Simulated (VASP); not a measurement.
# Mesh, vacuum, cutoff and functional for Ba(111), part 5 of 6

How far does the level below the vacuum of Ba(111) depend on the numerical settings, and how far on the functional?

VASP 6.6.1, plane waves and PAW; the level of theory is named at each step.

So far, highest filled level below the vacuum (eV): step 2 (the base run) 2.35; step 11 (a lower cutoff, ENCUT 210) 2.35; step 12 (a lower cutoff, ENCUT 280) 2.35; step 13 (another smearing width, SIGMA 0.02) 2.33; step 14 (another smearing width, SIGMA 0.4) 2.39.

## Step 16: Another level, functional LDA, disp none

This step: LDA; plane waves and PAW (Ba_sv) (VASP 6.6.1).

Beside the numerical settings stands the choice of exchange and correlation.

INCAR reads:

```
SYSTEM = Ba
PREC = Normal
ENCUT = 350
EDIFF = 1E-06
NELM = 120
ISMEAR = 1
SIGMA = 0.1
LREAL = .FALSE.
ALGO = Normal
GGA = CA
NBANDS = 68
LORBIT = 11
LWAVE = .FALSE.
LCHARG = .FALSE.
KPAR = 4
IDIPOL = 3
LDIPOL = .TRUE.
DIPOL = 0.5 0.5 0.5
LVHAR = .TRUE.
LVACPOTAV = .TRUE.
```

POSCAR reads:

```
Ba
1.0
    7.0993520831      0.0000000000      0.0000000000
    3.5496760416      6.1482192544      0.0000000000
    0.0000000000      0.0000000000     32.4914917567
Ba
11
Direct
    0.6666666667      0.6666666667      0.2769955922
    0.0000000000      0.0000000000      0.3215964737
    0.3333333333      0.3333333333      0.3661973553
    0.6666666667      0.6666666667      0.4107982369
    0.0000000000      0.0000000000      0.4553991184
    0.3333333333      0.3333333333      0.5000000000
    0.6666666667      0.6666666667      0.5446008816
    0.0000000000      0.0000000000      0.5892017631
    0.3333333333      0.3333333333      0.6338026447
    0.6666666667      0.6666666667      0.6784035263
    0.0000000000      0.0000000000      0.7230044078
```

KPOINTS reads:

```
Automatic mesh
0
Gamma
6 6 1
0 0 0
```

The projector-augmented-wave data sets are Ba_sv (PBE family, release 64).

The run is started by

```sh
mpirun -np 4 vasp_std
```

The log of the run:

```text
[banner, memory and clock lines left out]
running    4 mpi-ranks, on    1 nodes
 distrk:  each k-point on    1 cores,    4 groups
 distr:  one band on    1 cores,    1 groups

 POSCAR found type information on POSCAR Ba
 POSCAR found :  1 types and      11 ions
 [... a notice as in an earlier step ...]

 LDA part: xc-table for (Slater(with rela. corr.)+CA(PZ))
 , standard interpolation
 POSCAR, INCAR and KPOINTS ok, starting setup
 FFT: planning ... GRIDC
 FFT: planning ... GRID_SOFT
 FFT: planning ... GRID
 WAVECAR not read
 entering main loop
       N       E                     dE             d eps       ncg     rms          rms(c)
DAV:   1     0.978380491172E+03    0.97838E+03   -0.33771E+04  1088   0.887E+02
DAV:   2     0.104971821867E+03   -0.87341E+03   -0.86158E+03  1332   0.239E+02
DAV:   3    -0.179695568207E+02   -0.12294E+03   -0.12176E+03  1312   0.950E+01
[... 8 lines left out ...]
DAV:  12    -0.222268678346E+02   -0.88971E-04   -0.58324E-03  1328   0.121E-01    0.863E-02
DAV:  13    -0.222288836819E+02   -0.20158E-02   -0.41798E-03  1336   0.139E-01    0.578E-02
DAV:  14    -0.222295827971E+02   -0.69912E-03   -0.66915E-04  1312   0.530E-02    0.395E-02
[... 3 lines left out ...]
DAV:  18    -0.222322571697E+02   -0.25677E-03   -0.72942E-05   968   0.104E-02    0.286E-03
DAV:  19    -0.222323080711E+02   -0.50901E-04   -0.12699E-05   968   0.455E-03    0.194E-03
DAV:  20    -0.222323401207E+02   -0.32050E-04   -0.65729E-06   824   0.312E-03    0.932E-04
DAV:  21    -0.222323495145E+02   -0.93938E-05   -0.24434E-06   848   0.137E-03    0.517E-04
DAV:  22    -0.222323538383E+02   -0.43238E-05   -0.42640E-07   832   0.673E-04    0.366E-04
DAV:  23    -0.222323607115E+02   -0.68732E-05   -0.67717E-07   808   0.702E-04    0.262E-04
DAV:  24    -0.222323668757E+02   -0.61642E-05   -0.38073E-07   776   0.650E-04    0.156E-04
DAV:  25    -0.222323680446E+02   -0.11689E-05   -0.50920E-08   712   0.332E-04    0.986E-05
DAV:  26    -0.222323689708E+02   -0.92618E-06   -0.74502E-08   728   0.305E-04
 [... a notice as in an earlier step ...]

   1 F= -.22232369E+02 E0= -.22237136E+02  d E =0.143001E-01
```

Run time: 2.3 min. Hardware: 4 MPI ranks of Intel Xeon Platinum 8375C at 2.90GHz (Ice Lake), shared host; peak memory 1.9 GiB; 9.2 min of CPU time.

Parts of OUTCAR (step 16):

```text
   NELECT =     110.0000    total number of electrons

 E-fermi :  -0.4859

 k-point     1 :       0.0000    0.0000    0.0000
  band No.  band energies     occupation
    ...
     49      -0.9380      2.00000
     50      -0.9380      2.00000
     51      -0.6853      2.01633
     52      -0.6853      2.01633
     53      -0.6819      2.01816
     54      -0.3271     -0.04722
     55      -0.3271     -0.04722
     56      -0.3051     -0.02826
     57      -0.2755     -0.01126
     58      -0.1680     -0.00007
    ...

  Total       -5.7699708     -5.7699708     -5.7974007     -0.0000000      0.0000000      0.0000000
  in kB       -6.5184822     -6.5184822     -6.5494704     -0.0000000      0.0000000      0.0000000
  external PRESSURE =      -6.5288116 kB  Pullay stress =       0.0000000 kB

 POSITION                                       TOTAL-FORCE (eV/Angst)
 -----------------------------------------------------------------------------------
      7.09935      4.09881      9.00000         0.000000      0.000000      0.217128
      0.00000      0.00000     10.44915        -0.000000     -0.000000      0.367426
      3.54968      2.04941     11.89830        -0.000000     -0.000000     -0.108119
      7.09935      4.09881     13.34745         0.000000      0.000000     -0.124855
      0.00000      0.00000     14.79660        -0.000000      0.000000      0.015263
      3.54968      2.04941     16.24575        -0.000000      0.000000     -0.000000
      7.09935      4.09881     17.69490         0.000000     -0.000000     -0.015263
      0.00000      0.00000     19.14404        -0.000000     -0.000000      0.124855
      3.54968      2.04941     20.59319         0.000000      0.000000      0.108119
      7.09935      4.09881     22.04234         0.000000     -0.000000     -0.367426
      0.00000      0.00000     23.49149        -0.000000     -0.000000     -0.217128
 -----------------------------------------------------------------------------------
    total drift:                               -0.000000     -0.000000      0.000355

  FREE ENERGIE OF THE ION-ELECTRON SYSTEM (eV)
  ---------------------------------------------------
  free  energy   TOTEN  =       -22.2323689708 eV

  energy  without entropy=      -22.2466690711  energy(sigma->0) =      -22.23713567

 vacuum level on the upper side and lower side of the slab         2.001         2.001

[... 10 parts as in an earlier step ...]

[... 8 further parts left out ...]
```

The PAW data sets were made with PBE, though LDA sets exist; this is a small mismatch.

Numbers from this step:

- electronic cycles: 26
- free energy (TOTEN): -22.23 eV
- energy at zero smearing: -22.24 eV
- Fermi energy: -0.4859 eV
- vacuum levels: 2.001, 2.001 eV
- work functions of the upper and lower face: 2.487, 2.487 eV
- highest filled level below the vacuum: 2.487 eV

Force by atom:

```
atom  x (eV/Å)  y (eV/Å)  z (eV/Å)   size
 Ba1     0.000     0.000     0.217  0.217
 Ba2     0.000     0.000     0.367  0.367
 Ba3     0.000     0.000    -0.108  0.108
 Ba4     0.000     0.000    -0.125  0.125
 Ba5     0.000     0.000     0.015  0.015
 Ba6     0.000     0.000     0.000  0.000
 Ba7     0.000     0.000    -0.015  0.015
 Ba8     0.000     0.000     0.125  0.125
 Ba9     0.000     0.000     0.108  0.108
Ba10     0.000     0.000    -0.367  0.367
Ba11     0.000     0.000    -0.217  0.217
```

Against the base run its depth below the vacuum changes by +0.13 eV.

## Step 17: Another level, functional PBE, disp none

This step: PBE; plane waves and PAW (Ba_sv) (VASP 6.6.1).

Changes to INCAR since step 16:

```diff
@@ -9,3 +9,3 @@
 ALGO = Normal
-GGA = CA
+GGA = PE
 NBANDS = 68
```

POSCAR is that of step 16.

KPOINTS is that of step 16.

The run is started by

```sh
mpirun -np 4 vasp_std
```

The log of the run:

```text
[banner, memory and clock lines left out]
running    4 mpi-ranks, on    1 nodes
[...]
LDA part: xc-table for (Slater+PW92), standard interpolation
 POSCAR, INCAR and KPOINTS ok, starting setup
[...]
entering main loop
       N       E                     dE             d eps       ncg     rms          rms(c)
DAV:   1     0.985621266566E+03    0.98562E+03   -0.33731E+04  1088   0.887E+02
DAV:   2     0.108420080153E+03   -0.87720E+03   -0.86524E+03  1332   0.239E+02
DAV:   3    -0.145539270716E+02   -0.12297E+03   -0.12184E+03  1300   0.951E+01
DAV:   4    -0.215266863193E+02   -0.69728E+01   -0.68765E+01  1432   0.203E+01
[...]
DAV:  24    -0.187652573732E+02   -0.37526E-05   -0.23578E-07   776   0.420E-04    0.129E-04
DAV:  25    -0.187652592102E+02   -0.18370E-05   -0.94831E-08   728   0.291E-04    0.650E-05
DAV:  26    -0.187652595863E+02   -0.37610E-06   -0.43931E-08   712   0.190E-04
 [... a notice as in an earlier step ...]

   1 F= -.18765260E+02 E0= -.18769723E+02  d E =0.133909E-01
```

It took 2.5 min on 4 MPI ranks; peak memory 2.1 GiB; 9.8 min of CPU time.

Parts of OUTCAR (step 17):

```text
  Total       -0.4154643     -0.4154643     -1.1324461     -0.0000000     -0.0000000     -0.0000000
  in kB       -0.4693605     -0.4693605     -1.2793531     -0.0000000     -0.0000000     -0.0000000
  external PRESSURE =      -0.7393580 kB  Pullay stress =       0.0000000 kB

 POSITION                                       TOTAL-FORCE (eV/Angst)
 -----------------------------------------------------------------------------------
      7.09935      4.09881      9.00000         0.000000     -0.000000      0.011684
      0.00000      0.00000     10.44915         0.000000      0.000000      0.262909
      3.54968      2.04941     11.89830         0.000000      0.000000     -0.167969
      7.09935      4.09881     13.34745        -0.000000     -0.000000     -0.116909
      0.00000      0.00000     14.79660        -0.000000     -0.000000      0.010407
      3.54968      2.04941     16.24575         0.000000     -0.000000      0.000000
      7.09935      4.09881     17.69490         0.000000      0.000000     -0.010407
      0.00000      0.00000     19.14404         0.000000      0.000000      0.116909
      3.54968      2.04941     20.59319        -0.000000     -0.000000      0.167969
      7.09935      4.09881     22.04234        -0.000000     -0.000000     -0.262909
      0.00000      0.00000     23.49149        -0.000000     -0.000000     -0.011684
 -----------------------------------------------------------------------------------
    total drift:                               -0.000000     -0.000000      0.000349

  FREE ENERGIE OF THE ION-ELECTRON SYSTEM (eV)
  ---------------------------------------------------
  free  energy   TOTEN  =       -18.7652595863 eV

  energy  without entropy=      -18.7786505173  energy(sigma->0) =      -18.76972323

[... 2 parts as in an earlier step ...]

[... 1 further part left out ...]
[key lines of the parts left out:]
E-fermi :  -0.2922
```

Against the base run its depth below the vacuum changes by -0.03 eV.

## Step 18: Another level, functional RPBE, disp none

This step: RPBE; plane waves and PAW (Ba_sv) (VASP 6.6.1).

Changes to INCAR since step 17:

```diff
@@ -9,3 +9,3 @@
 ALGO = Normal
-GGA = PE
+GGA = RP
 NBANDS = 68
```

POSCAR is that of step 17.

KPOINTS is that of step 17.

The run is started by

```sh
mpirun -np 4 vasp_std
```

The log of the run:

```text
[... set-up lines as in an earlier step ...]
 entering main loop
       N       E                     dE             d eps       ncg     rms          rms(c)
DAV:   1     0.989105590051E+03    0.98911E+03   -0.33713E+04  1088   0.887E+02
DAV:   2     0.110278786854E+03   -0.87883E+03   -0.86682E+03  1332   0.239E+02
DAV:   3    -0.123436156929E+02   -0.12262E+03   -0.12150E+03  1304   0.950E+01
DAV:   4    -0.191910095105E+02   -0.68474E+01   -0.67533E+01  1432   0.202E+01
[...]
DAV:  20    -0.164857209546E+02   -0.16540E-04   -0.89198E-06   840   0.358E-03    0.619E-04
DAV:  21    -0.164857226634E+02   -0.17088E-05   -0.17051E-06   904   0.144E-03    0.429E-04
DAV:  22    -0.164857233404E+02   -0.67708E-06   -0.19385E-07   776   0.712E-04
 [... a notice as in an earlier step ...]

   1 F= -.16485723E+02 E0= -.16489957E+02  d E =0.127007E-01
```

Wall time 2.2 min (4 MPI ranks); peak memory 2.1 GiB.

From OUTCAR (step 18):

```text
  Total        2.3977099      2.3977099      1.2811526      0.0000000      0.0000000      0.0000000
  in kB        2.7087536      2.7087536      1.4473506      0.0000000      0.0000000      0.0000000
  external PRESSURE =       2.2882859 kB  Pullay stress =       0.0000000 kB

 POSITION                                       TOTAL-FORCE (eV/Angst)
 -----------------------------------------------------------------------------------
      7.09935      4.09881      9.00000         0.000000      0.000000     -0.093125
      0.00000      0.00000     10.44915         0.000000     -0.000000      0.209152
      3.54968      2.04941     11.89830        -0.000000     -0.000000     -0.200490
      7.09935      4.09881     13.34745         0.000000     -0.000000     -0.114094
      0.00000      0.00000     14.79660         0.000000     -0.000000      0.007730
      3.54968      2.04941     16.24575         0.000000      0.000000     -0.000000
      7.09935      4.09881     17.69490        -0.000000     -0.000000     -0.007730
      0.00000      0.00000     19.14404        -0.000000     -0.000000      0.114094
      3.54968      2.04941     20.59319         0.000000      0.000000      0.200490
      7.09935      4.09881     22.04234        -0.000000     -0.000000     -0.209152
      0.00000      0.00000     23.49149        -0.000000     -0.000000      0.093125
 -----------------------------------------------------------------------------------
    total drift:                               -0.000000     -0.000000      0.000341

  FREE ENERGIE OF THE ION-ELECTRON SYSTEM (eV)
  ---------------------------------------------------
  free  energy   TOTEN  =       -16.4857233404 eV

  energy  without entropy=      -16.4984240009  energy(sigma->0) =      -16.48995689

[... 2 parts as in an earlier step ...]

[... 1 further part left out ...]
[key lines of the parts left out:]
E-fermi :  -0.1896
```

Against the base run its depth below the vacuum changes by -0.14 eV.

## Step 19: Another level, functional optB88-vdW, disp nonlocal

This step: optB88-vdW; plane waves and PAW (Ba_sv) (VASP 6.6.1).

Changes to INCAR since step 18:

```diff
@@ -9,3 +9,8 @@
 ALGO = Normal
-GGA = RP
+GGA = BO
+AGGAC = 0
+LUSE_VDW = .TRUE.
+PARAM1 = 0.1833333333
+PARAM2 = 0.22
+LASPH = .TRUE.
 NBANDS = 68
```

POSCAR is that of step 18.

KPOINTS is that of step 18.

The run is started by

```sh
mpirun -np 4 vasp_std
```

The log of the run:

```text
[banner, memory and clock lines left out]
running    4 mpi-ranks, on    1 nodes
[...]
|                                                                             |
|               ----> ADVICE to this user running VASP <----                  |
|                                                                             |
|     You have switched on vdW-DFT.                                           |
|     This routine was written and supplied by Jiri Klimes. We recommend      |
|     that you carefully read and cite the following publications:            |
|       J. Klimes, D.R. Bowler, A. Michelides                                 |
|          J. Phys.: Cond Matt. 22 022201 (2010)                              |
|       J. Klimes, D.R. Bowler, A. Michelides                                 |
|          Phys. Rev. B. 83, 195131 (2011)                                    |
|     and references therein.                                                 |
|                                                                             |

 [... a notice as in an earlier step ...]

 LDA part: xc-table for (Slater+PW92), standard interpolation
 POSCAR, INCAR and KPOINTS ok, starting setup
[...]
entering main loop
       N       E                     dE             d eps       ncg     rms          rms(c)
DAV:   1     0.100812271198E+04    0.10081E+04   -0.33632E+04  1088   0.886E+02
DAV:   2     0.132349550953E+03   -0.87577E+03   -0.86394E+03  1328   0.238E+02
DAV:   3     0.994373304451E+01   -0.12241E+03   -0.12127E+03  1304   0.949E+01
DAV:   4     0.310758789357E+01   -0.68361E+01   -0.67441E+01  1432   0.201E+01
[...]
DAV:  38     0.574173913200E+01   -0.20450E-05   -0.21769E-06   696   0.355E-03    0.752E-04
DAV:  39     0.574174276720E+01    0.36352E-05   -0.64882E-06   720   0.603E-03    0.845E-04
DAV:  40     0.574174233761E+01   -0.42959E-06   -0.35722E-06   720   0.499E-03
 [... a notice as in an earlier step ...]

   1 F= 0.57417423E+01 E0= 0.57367553E+01  d E =0.149613E-01
```

Run time: 11 min. Hardware: 4 MPI ranks; peak memory 5.1 GiB.

From OUTCAR (step 19):

```text
  Total       -2.9048669     -2.9048669     -3.0992252     -0.0000000     -0.0000000      0.0000000
  in kB       -3.2817017     -3.2817017     -3.5012732     -0.0000000     -0.0000000      0.0000000
  external PRESSURE =      -3.3548922 kB  Pullay stress =       0.0000000 kB

 POSITION                                       TOTAL-FORCE (eV/Angst)
 -----------------------------------------------------------------------------------
      7.09935      4.09881      9.00000        -0.000000      0.000000      0.070223
      0.00000      0.00000     10.44915        -0.000000      0.000000      0.312458
      3.54968      2.04941     11.89830        -0.000000      0.000000     -0.113714
      7.09935      4.09881     13.34745        -0.000000     -0.000000     -0.110088
      0.00000      0.00000     14.79660        -0.000000     -0.000000      0.014180
      3.54968      2.04941     16.24575         0.000000     -0.000000      0.000000
      7.09935      4.09881     17.69490         0.000000      0.000000     -0.014180
      0.00000      0.00000     19.14404         0.000000      0.000000      0.110088
      3.54968      2.04941     20.59319         0.000000      0.000000      0.113714
      7.09935      4.09881     22.04234         0.000000      0.000000     -0.312458
      0.00000      0.00000     23.49149         0.000000     -0.000000     -0.070223
 -----------------------------------------------------------------------------------
    total drift:                                0.000000      0.000000      0.000374

  FREE ENERGIE OF THE ION-ELECTRON SYSTEM (eV)
  ---------------------------------------------------
  free  energy   TOTEN  =         5.7417423376 eV

  energy  without entropy=        5.7267810763  energy(sigma->0) =        5.73675525

[... 2 parts as in an earlier step ...]

[... 1 further part left out ...]
[key lines of the parts left out:]
E-fermi :  -0.4281
```

Against the base run its depth below the vacuum changes by +0.19 eV.

## A check: too few bands

The input and log of the run discussed here aren't shown above.

The log of the single point of Ba at PBEsol with SIGMA = 0.4 has this warning:

```text
 -----------------------------------------------------------------------------
|                                                                             |
|               ----> ADVICE to this user running VASP <----                  |
|                                                                             |
|     Your highest band is occupied at some k-points! Unless you are          |
|     performing a calculation for an insulator or semiconductor, without     |
|     unoccupied bands, you have included TOO FEW BANDS!! Please increase     |
|     the parameter NBANDS in file INCAR to ensure that the highest band      |
|     is unoccupied at all k-points. It is always recommended to include      |
|     a few unoccupied bands to accelerate the convergence of                 |
|     molecular-dynamics runs (even for insulators or semiconductors),        |
|     since the presence of unoccupied bands improves wavefunction            |
|     prediction and helps to suppress 'band-crossings'.                      |
|                                                                             |
 -----------------------------------------------------------------------------
```

With 68 bands, the top one holds electrons at some k points. With no empty band above it, the run can't tell whether further states should hold some too. If they should, the Fermi level and all that follows from it are off.

The log of the same run has this warning:

```text
 -----------------------------------------------------------------------------
|                                                                             |
|           W    W    AA    RRRRR   N    N  II  N    N   GGGG   !!!           |
|           W    W   A  A   R    R  NN   N  II  NN   N  G    G  !!!           |
|           W    W  A    A  R    R  N N  N  II  N N  N  G       !!!           |
|           W WW W  AAAAAA  RRRRR   N  N N  II  N  N N  G  GGG   !            |
|           WW  WW  A    A  R   R   N   NN  II  N   NN  G    G                |
|           W    W  A    A  R    R  N    N  II  N    N   GGGG   !!!           |
|                                                                             |
|     Did not find any points to average over, which means that no vacuum     |
|     field-free region was found. Please increase the size of  your cell     |
|     in the dimension of the dipole correction to obtain accurate            |
|     workfunction values.                                                    |
|                                                                             |
 -----------------------------------------------------------------------------
```

Levels are measured from the potential in the vacuum, so it has to be flat there. Widening the vacuum shows whether it was wide enough.

The rerun has more bands and has 16 Å more vacuum, with the slab unchanged. Changes to INCAR:

```diff
-NBANDS = 68
+NBANDS = 104
```

The runs side by side:

| run | bands | cell height (Å) | work function, upper face (eV) | wall time |
| --- | --- | --- | --- | --- |
| first run | 68 | 32.5 | 2.394 | 4.1 min |
| the same again | 68 | 32.5 | 2.394 | 4 min |
| test | 88 | 40.5 | 2.391 | 4.1 min |
| rerun | 104 | 48.5 | 2.392 | 5.8 min |

The last two rows agree within 0.001 eV, so these results are converged in these settings to about that. The warning on the bands is gone from the rerun's log. The warning on the vacuum is gone from the rerun's log. The first run was on 4 MPI ranks of Intel Xeon Platinum 8375C at 2.90GHz (Ice Lake), shared host. The new runs used another build of VASP 6.6.1, on 4 MPI ranks of AMD EPYC (Zen 4) in a virtual machine, shared host.

The work function at the upper face goes from 2.394 to 2.392 eV (-0.1 %). The other numbers above are still those of the first settings.

(Part 5 of 6 ends here.)

[Lines on the potential files, build, host, timing and source positions are cut from VASP's logs without a mark.]

[Logs are printed without paths, hosts, clocks, repeated set-up lines and the standing remarks that a program may print on its own settings, such as how far it seeks lower states.]

[Hosts, paths, dates, database ids (printed as entryN), source tags and the programs' standing remarks are cut or masked in the printed files.]

[Runs that stopped without an error message from VASP are left out.]

[In band tables of VASP the shares of atoms and orbitals are scaled to a sum of 1 inside the atoms' spheres.]
